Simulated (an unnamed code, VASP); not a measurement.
# Cross-check of WS2 (Tungstenite) between VASP and the unnamed code, part 2 of 2

Aim: how closely do two programs agree when they are given the same cell, functional and k mesh? The cell is taken from a series of runs on this material, whose earlier steps may have relaxed, scaled, displaced or heated it; both programs get it as it stands.

VASP 6.6.1 and the unnamed code.

So far: The starting structure; VASP: G0W0 gap, r2SCAN.

**3. The unnamed code: G0W0 gap, r2SCAN**

Level of this step: the unnamed code beside VASP: G0W0 on Kohn-Sham DFT, plane waves, r2SCAN (unnamed code).

The unnamed code runs on its default PAW (the set named soft_2) files.

The same cell, functional and mesh now go to the unnamed code, which takes its cutoff from its data sets.

File input.yaml:

```yaml
crystal:
  lattice:
    - [3.18, 0.0, 0.0]
    - [-1.59, 2.753960784, 0.0]
    - [0.0, 0.0, 12.5]
  atoms:
    - { symbol: W, position: [0.3333333333, 0.6666666667, 0.25] }
    - { symbol: W, position: [0.6666666667, 0.3333333333, 0.75] }
    - { symbol: S, position: [0.3333333333, 0.6666666667, 0.625] }
    - { symbol: S, position: [0.6666666667, 0.3333333333, 0.125] }
    - { symbol: S, position: [0.3333333333, 0.6666666667, 0.875] }
    - { symbol: S, position: [0.6666666667, 0.3333333333, 0.375] }
kpoints:
  mp_grid: { grid: [6, 6, 2] }
hamiltonian:
  xc: r2scan
scf:
  occupations: { method: fixed }
gw:
  n_empty_bands: 703
  ecut_chi: 200.0
  qp_bands: [v2, c2]
  qp_kpoints: band_edges
  screening: { model: contour_deformation }
```

Numbers of over 12 decimals in the logs are rounded to 6 here.

Log:

```text
GPUs: using 1 of 1 available (devices: 1).
Engine: dft, x86_64-unknown-linux-gnu
Pseudopotentials: kind: paw
Pseudopotential: W, paw, valence charge 14, recommended cutoff 500 eV (meta_gga), W.paw
Pseudopotential: S, paw, valence charge 6, recommended cutoff 500 eV (meta_gga), S.paw
Functional definition: r2SCAN
  parameter k0 = 0.174
  parameter k1 = 0.065
  parameter a1 = 4.9479
  exchange = r2scan_x(k0 = k0, k1 = k1, a1 = a1)
  correlation = r2scan_c
device memory: the entry about to start is reckoned to put 1.6 GiB on a device that reports 64.2 GiB free (of which the cap on the GPU budget leaves the run 24.0 GiB)
GPU FFT provider: cuFFT
GPU libraries: cuBLAS 13.8.2, cuFFT 12.4.0, cuSOLVER 12.3.4
Crystal: 6 atoms, lattice volume = 109.470 Å³
Basis set: ecut = 500 eV, 2775 PW (Γ), exchange–correlation on 96×96×384 points (64 copies of the dense FFT grid, shifted against one another)
Bands: 32, of which v1, the nominal top of the filled ones, is band 26 counted from 1 (25 counted from 0)
Symmetry: 24 space group operations
Space group: P63/mmc (ITA 194), of the structure as read, at distance tolerance 4.8e-5 Å
k-points: 14 of 72
Non-local potential: W, projectors of the file, l = 0: 3, l = 1: 2, l = 2: 2, l = 3: 1
Non-local potential: S, projectors of the file, l = 0: 2, l = 1: 2, l = 2: 2
PAW form: soft (Blöchl's): semilocal exchange-correlation on the pseudo side does not see the compensation charge
PAW frozen core: W, regenerated for the run's functional (the file was generated under x = pbe(κ = 0.804, μ = 0.219515), c = pbe(β = 0.066725))
PAW frozen core: S, regenerated for the run's functional (the file was generated under x = pbe(κ = 0.804, μ = 0.219515), c = pbe(β = 0.066725))
PAW one-centre angular grid: W, 590 points (default); XC on 160 Gauss nodes
PAW one-centre angular grid: S, 302 points (default); XC on 160 Gauss nodes
Initial density: superposition of atomic densities (neutral atoms: chi_scale 0, normalization atom), corrected by the library's trained network
Initial wavefunctions: pseudopotential atomic-orbital guess
GPU buffer pool allocated for 55296 grid points (all kernels)
GPU transforms: local potential and band sums: pruned to the plane-wave sphere, on 24×24×96
Functional: x = r2scan, c = r2scan; τ floored in thin density (d = 2e-4 eV/Å³)
SCF iter   1: F=—  HF=-24423.137072 eV  |F-HF|=—  |Δ(HF+E_count)|=         —  Δρ=7.83e-3  dr2=4.30e-2  dr2_τ=1.63e-1  ethr=1.77e-3  ⟨swp⟩=4.1  Hψ=1846  notcnv=0  defer=43
preconditioner: auto → Resta (q_TF=auto, 2.410 Å⁻¹)  ε∞=6.8  [insulator: Δε(μ)=1.146 eV  Ē_g=8.816 eV  n_scr=26 (ndim 8)  ℏωp=21.3 eV  f_vac=0.025  ε∞_Penn≈6.8]
SCF iter   2: F=—  HF=-24423.274128 eV  |F-HF|=—  |Δ(HF+E_count)|=   1.37e-1  Δρ=4.60e-3  dr2=1.50e-2  dr2_τ=2.00e-3  ethr=8.28e-5  ⟨swp⟩=2.9  Hψ=866  notcnv=0  defer=54
SCF iter   3: F=—  HF=-24423.278416 eV  |F-HF|=—  |Δ(HF+E_count)|=   4.29e-3  Δρ=2.66e-3  dr2=3.70e-3  dr2_τ=3.42e-4  ethr=2.89e-5  ⟨swp⟩=2.4  Hψ=614  notcnv=0  defer=54
SCF iter   4: F=—  HF=-24423.281760 eV  |F-HF|=—  |Δ(HF+E_count)|=   3.34e-3  Δρ=2.26e-4  dr2=4.94e-5  dr2_τ=6.15e-6  ethr=7.11e-6  ⟨swp⟩=2.3  Hψ=736  notcnv=0  defer=54
SCF iter   5: F=—  HF=-24423.281792 eV  |F-HF|=—  |Δ(HF+E_count)|=   3.20e-5  Δρ=6.75e-5  dr2=9.60e-6  dr2_τ=4.00e-7  ethr=9.50e-8  ⟨swp⟩=2.2  Hψ=735  notcnv=0  defer=43
SCF iter   6: F=—  HF=-24423.281795 eV  |F-HF|=—  |Δ(HF+E_count)|=   3.25e-6  Δρ=1.23e-5  dr2=2.71e-7  dr2_τ=3.51e-8  ethr=1.85e-8  ⟨swp⟩=2.0  Hψ=658  notcnv=0  defer=45
SCF iter   7: F=-24423.281796 eV  HF=-24423.281796 eV  |F-HF|=7.06e-9  |Δ(HF+E_count)|=   1.45e-7  Δρ=2.40e-6  dr2=4.36e-9  dr2_τ=6.67e-10  ethr=1.92e-10  ⟨swp⟩=7.0  Hψ=1628  notcnv=0
SCF 1 converged in 7 iterations: F = -24423.281796 eV  dr2 = 4.36e-9
  greatest PAW one-centre occupation: 0.999 electrons in one spin orbital (limit 2), on the W atom at site 1 (counted from 0), in its partial waves of l = 0
device memory: the entry about to start is reckoned to put 1.8 GiB (of the 1.9 GiB reckoned in all, the device holds 0.1 GiB already) on a device that reports 64.1 GiB free (of which the cap on the GPU budget leaves the run 23.9 GiB)
NSCF: frozen V_eff on 14 k-points, pencils in batches of 32, up to order 128
the band table was solved once the SCF had ended and its energy, with any forces and stress, was formed, with the checks that follow a solve (1854 applications of the Hamiltonian). They found nothing against the state; the energy, forces and stress were not computed again (output.eigenvalues in the input reference)
device memory: the entry about to start is reckoned to put 4.5 GiB on a device that reports 64.2 GiB free (of which the cap on the GPU budget leaves the run 24.0 GiB)
NSCF: frozen V_eff on 14 k-points
G₀W₀ screening: q 1/14
G₀W₀ screening: q 1/14 (q-point 11)
G₀W₀ screening: q 3/14 (q-point 12)
G₀W₀ screening: q 3/14
G₀W₀ screening: q 5/14 (q-point 4)
G₀W₀ screening: q 5/14
G₀W₀ screening: q 7/14 (q-point 6)
G₀W₀ screening: q 7/14 (q-point 9)
G₀W₀ screening: q 9/14 (q-point 10)
G₀W₀ screening: q 9/14 (q-point 7)
G₀W₀ screening: q 11/14 (q-point 8)
G₀W₀ screening: q 11/14 (q-point 13)
G₀W₀ screening: q 13/14 (q-point 14)
G₀W₀ screening: q 13/14 (q-point 2)
G₀W₀ self-energy: k 1/10
G₀W₀ self-energy: k 2/10
G₀W₀ self-energy: k 3/10
G₀W₀ self-energy: k 4/10
G₀W₀ self-energy: k 5/10
G₀W₀ self-energy: k 6/10
G₀W₀ self-energy: k 7/10
G₀W₀ self-energy: k 8/10
G₀W₀ self-energy: k 9/10
G₀W₀ self-energy: k 10/10
SCF converged after 7 iterations
Free energy (F): -24423.281796 eV
Harris-Foulkes:  -24423.281796 eV  (|F-HF|=7.06e-9)
Internal energy: -24423.281796 eV  (E = F + TS)
E sigma→0 (E₀):  -24423.281796 eV
Fermi energy:    11.139004 eV
--- Per-component energies (eV) ---
  E_band       = -437.111410
  E_kinetic    = 1332.913805
  E_local      = -3639.700131  (includes V_loc(G=0)·N_el)
  E_nonlocal   = 115.531570
  E_hartree    = 1448.312667
  E_xc         = -866.597095
  E_vxc        = -899.812205  (∫ρ·V_xc dr)
  E_paw        = -19624.364436  (= ΣΔE_a)
  E_vpaw       = -287.150728  (= ΣTr[D̂ρ^β])
  E_aug_tail   = -0.000096  (compensation charges beyond the density's cutoff)
  E_vtau       = 44.480571  (kinetic-family band-sum trace: ∫τ·v_τ [+ j·A + Jᵃ·Aᵃ] dr)
  E_ewald      = -3187.763116
  E_core_change = -1.614965  (= ΣΔE_core)
  E_smearing   = -0.000000  (= −TS)
  E_closure    = -0.000000  (closes the sum)
  Σ components = -24423.281796   (vs F -24423.281796, Δ=0.00e0)
--- Band table (eV; the first three rows and the last of 14) ---
  k-point 0: bands = [... 22 lower, 8.7237, 9.4351, 10.0121, 11.1390, 13.5356, 13.5356, 13.5443, 13.5443, ... 2 higher]
  k-point 1: bands = [... 22 lower, 8.7014, 8.7014, 10.8137, 10.8137, 13.5312, 13.5312, 13.5312, 13.5312, ... 2 higher]
  k-point 2: bands = [... 22 lower, 8.6787, 9.5309, 9.9162, 10.3029, 12.8452, 13.2480, 13.4372, 13.4466, ... 2 higher]
  k-point 13: bands = [... 22 lower, 7.9242, 7.9242, 10.4352, 10.4352, 12.3877, 12.3877, 13.9479, 13.9479, ... 2 higher]
--- G₀W₀: contour deformation, 7 samples at zero and on the imaginary axis and 1 off it, 72 q-points, 703 empty bands' worth ---
  eigenvalues of the whole cell's RPA ε∞ on this k-mesh (on a slab, of 1 + 4πα/V) = 5.0614, 12.8871, 12.8871; static W/v taken at q = 0 is 0.079398
  bands read: the sum over 729 bands ends inside a degenerate multiplet in 8 slots, whose members it reads at an even weight; the widest, k=1: bands 727 to 730 (counted from 1) at 3/4 each
  gw.qp_kpoints: band_edges: 10 of 14 stored k-points solved, in 1 pass; an edge of the gap read off the rows below is read off those points alone
    valence top: of the k-points left out ik 6 came nearest to being solved in a further pass, in band 26 (counted from 1, as in the quasiparticle table): it holds the edge there only if its correction is more favourable than any solved in that band by at least 1.567 eV; those differ by 0.039 eV
    conduction bottom: of the k-points left out ik 4 came nearest to being solved in a further pass, in band 27 (counted from 1, as in the quasiparticle table): it holds the edge there only if its correction is more favourable than any solved in that band by at least 0.642 eV; those differ by 0.117 eV
    ik  band        ε_KS         Σx   Σc(E_QP)       V_xc       Z   E_QP_lin       E_QP  E_QP is
     0    25     10.0121   -18.3648     0.8048   -17.2873  0.7549     9.7382     9.7394  root
     0    26     11.1390   -19.5954     0.3251   -19.0188  0.7588    10.8870    10.8876  root
     0    27     13.5356   -13.7856    -4.4345   -18.4545  0.7623    13.7708    13.7700  root
     0    28     13.5356   -13.7856    -4.4345   -18.4545  0.7623    13.7708    13.7700  root
     1    25     10.8137   -19.2615     0.5645   -18.4256  0.7595    10.5415    10.5424  root
     1    26     10.8137   -19.2615     0.5645   -18.4256  0.7595    10.5415    10.5424  root
     1    27     13.5312   -13.7450    -4.4178   -18.3912  0.7618    13.7605    13.7597  root
     1    28     13.5312   -13.7450    -4.4178   -18.3912  0.7618    13.7605    13.7597  root
     2    25      9.9162   -18.9686     0.9047   -17.8090  0.7534     9.6604     9.6613  root
     2    26     10.3029   -19.2711     0.7204   -18.2920  0.7572    10.0434    10.0443  root
     2    27     12.8452   -13.3177    -4.0977   -17.5328  0.7626    12.9628    12.9625  root
     2    28     13.2480   -14.1503    -4.1764   -18.4973  0.7536    13.4190    13.4186  root
     3    25     10.2258   -19.2856     0.8248   -18.1943  0.7567     9.9584     9.9593  root
     3    26     10.2258   -19.2856     0.8248   -18.1943  0.7567     9.9584     9.9593  root
     3    27     13.1152   -13.6908    -4.2211   -18.0537  0.7591    13.2573    13.2570  root
     3    28     13.1152   -13.6908    -4.2211   -18.0537  0.7591    13.2573    13.2570  root
     8    25      9.5425   -19.5480     1.0845   -18.2129  0.7509     9.2908     9.2919  root
     8    26      9.5779   -19.6100     1.0645   -18.3054  0.7502     9.3369     9.3379  root
     8    27     12.2937   -13.0649    -3.9062   -17.0949  0.7698    12.4177    12.4175  root
     8    28     13.0471   -14.2839    -4.3327   -18.8023  0.7563    13.2333    13.2327  root
     9    25      9.5647   -19.5853     1.0727   -18.2667  0.7506     9.3177     9.3187  root
     9    26      9.5647   -19.5853     1.0727   -18.2667  0.7506     9.3177     9.3187  root
     9    27     12.6529   -13.5972    -4.0891   -17.8391  0.7654    12.8061    12.8057  root
     9    28     12.6529   -13.5972    -4.0891   -17.8391  0.7654    12.8061    12.8057  root
[...]
12    25     10.3589   -18.8156     0.3954   -18.1730  0.7626    10.1110    10.1117  root
    12    26     10.5263   -19.2427     0.3199   -18.6905  0.7623    10.2935    10.2940  root
    12    27     12.3875   -15.9296    -3.9717   -20.0950  0.7586    12.5816    12.5811  root
    12    28     12.3875   -15.9296    -3.9717   -20.0950  0.7586    12.5816    12.5811  root
    13    25     10.4352   -18.9884     0.3559   -18.3924  0.7626    10.1945    10.1951  root
    13    26     10.4352   -18.9884     0.3559   -18.3924  0.7626    10.1945    10.1951  root
    13    27     12.3877   -15.9338    -3.9717   -20.0992  0.7586    12.5819    12.5814  root
    13    28     12.3877   -15.9338    -3.9717   -20.0992  0.7586    12.5819    12.5814  root
```

The job ended after 28 s (1 × NVIDIA H100 80GB HBM3 (shared by up to 3 runs) with 3 threads of AMD EPYC 7R13 (Zen 3), shared host).

The column dr2 measures how far the density is from self-consistency, as an energy; F and HF (Harris–Foulkes) agree once it is small.

**4. Differences**

Known differences besides the potentials themselves: VASP keeps PBE cores, the unnamed code makes them for the functional; fixed occupations in the unnamed code, narrow Gaussian smearing in VASP; the cutoff is 500 eV in the unnamed code and 340 eV in VASP; the unnamed code integrates over frequency by contour deformation, VASP on a grid of NOMEGA points; the unnamed code's G0W0 levels solve the quasiparticle equation, VASP's are linearised. Total energies have different zeros and are not compared.

The two programs side by side:

```
                   quantity  unnamed  VASP  difference
  G0W0 gap on the mesh (eV)    1.53  1.64       -0.11
Kohn-Sham gap under it (eV)    1.15  1.15        0.00
```

VASP's log warns that its frequency grid doesn't suit quasiparticle energies on this mesh.

**5. What came out**

```json
{
  "difference in G0W0 gap on the mesh (G0W0 gap, r2SCAN)": "-0.11 eV"
}
```

The difference in G0W0 gap on the mesh is -0.11 eV (G0W0 gap, r2SCAN). Such differences can come from data sets, numerical settings and the points named under the comparisons, not from the functional's error against experiment.

**Correction: the frequency grid was too coarse**

The run discussed here is shown in an earlier part, not in this one.

One thing was left open. The log of VASP's G0W0 run says:

```text
 -----------------------------------------------------------------------------
|                                                                             |
|           W    W    AA    RRRRR   N    N  II  N    N   GGGG   !!!           |
|           W    W   A  A   R    R  NN   N  II  NN   N  G    G  !!!           |
|           W    W  A    A  R    R  N N  N  II  N N  N  G       !!!           |
|           W WW W  AAAAAA  RRRRR   N  N N  II  N  N N  G  GGG   !            |
|           WW  WW  A    A  R   R   N   NN  II  N   NN  G    G                |
|           W    W  A    A  R    R  N    N  II  N    N   GGGG   !!!           |
|                                                                             |
|     Automatic setting of frequency mesh for GW failed. Frequency mesh       |
|     properly not suitable for determining QP energies. Consider             |
|     increasing number of kpoints.                                           |
|                                                                             |
 -----------------------------------------------------------------------------
```

The input set NOMEGA = 64 and nothing else about the grid, which reaches 302 eV with a spacing of 0.75 eV near 10 eV. Its first step, 0.85 eV, is too large beside a starting gap of 1.15 eV. The warning suggests more k points, but the grid itself can be refined on the same mesh. Unless CSHIFT is set, fewer frequencies also mean a wider broadening of the response, and a wide broadening shifts the quasiparticle levels.

The cure is more frequencies, with the end of the grid's dense part (OMEGAMAX) set by hand. CSHIFT is fixed as well, or the broadening would change with every grid. After a fresh ground state and empty bands, the GW step runs with these changes:

```diff
-NOMEGA = 64
+NOMEGA = 384
+MAXMEM = 1400
+OMEGAMAX = 30
+CSHIFT = 0.2
```

MAXMEM only caps each rank's memory. Started by `mpirun -np 32 vasp_std`, it gives these band edges in OUTCAR:

```text
 k-point   1 :       0.0000    0.0000    0.0000
  band No.  KS-energies  QP-energies   sigma(KS)   V_xc(KS)     V^pw_x(r,r')   Z            occupation Imag(sigma)
    ...
     26       7.3613       7.1398     -15.6912     -15.4004     -15.9813       0.7619       2.0000       0.0007
    ...
 k-point   5 :       0.1667    0.1667    0.0000
  band No.  KS-energies  QP-energies   sigma(KS)   V_xc(KS)     V^pw_x(r,r')   Z            occupation Imag(sigma)
    ...
     27       8.5160       8.6713     -13.7693     -13.9701      -9.9375       0.7733       0.0000      -0.0468
```

All runs of the test:

| run | NOMEGA | OMEGAMAX (eV) | CSHIFT (eV) | spacing near 10 eV (eV) | grid warning | gap (eV) |
| --- | --- | --- | --- | --- | --- | --- |
| first run | 64 | default | default | 0.75 | yes | 1.635 |
| the same again | 64 | default | default | 0.75 | yes | 1.635 |
| test | 192 | 30 | 0.4 | 0.30 | no | 1.545 |
| test | 192 | 30 | 0.2 | 0.30 | no | 1.537 |
| rerun | 384 | 30 | 0.2 | 0.15 | no | 1.532 |

Doubling the grid from 192 to 384 points moves the gap by 6 meV, and the warning is gone. Halving the broadening from 0.4 to 0.2 eV moves it by 8 meV. So the frequency integration is now good to about 0.02 eV. Differences are taken before rounding. The first run was on 8 MPI ranks of AMD EPYC 7R43 (Zen 3), shared host. The new runs used another build of VASP 6.6.1, on 32 MPI ranks of AMD EPYC (Zen 4) in a virtual machine, shared host.

The quasiparticle gap on this mesh is 1.53 eV, not 1.64 eV: the first grid put it 0.10 eV (7 %) too high. The GW correction to the starting gap is +0.38 eV in place of +0.48 eV. Any other number that rests on VASP's first quasiparticle levels is still that of the coarse grid. The reruns keep the bands, response cutoff and k mesh of the first, so they say nothing about convergence in those.

Beside the unnamed code, whose run is unchanged:

| quantity (eV) | unnamed code | VASP, first | VASP, rerun | difference, first | difference, rerun |
| --- | --- | --- | --- | --- | --- |
| G0W0 gap | 1.53 | 1.64 | 1.53 | -0.11 | 0.00 |

The two programs' G0W0 gaps were 0.11 eV apart, and now agree to 0.01 eV. Most of the first difference came from VASP's frequency grid.

[Lines on the potential files, build, host, timing and source positions are cut from VASP's logs without a mark.]

[Logs are printed without paths, hosts, clocks, repeated set-up lines and the standing remarks that a program may print on its own settings, such as how far it seeks lower states.]

[Hosts, paths, dates, database ids (printed as entryN), source tags and the programs' standing remarks are cut or masked in the printed files.]
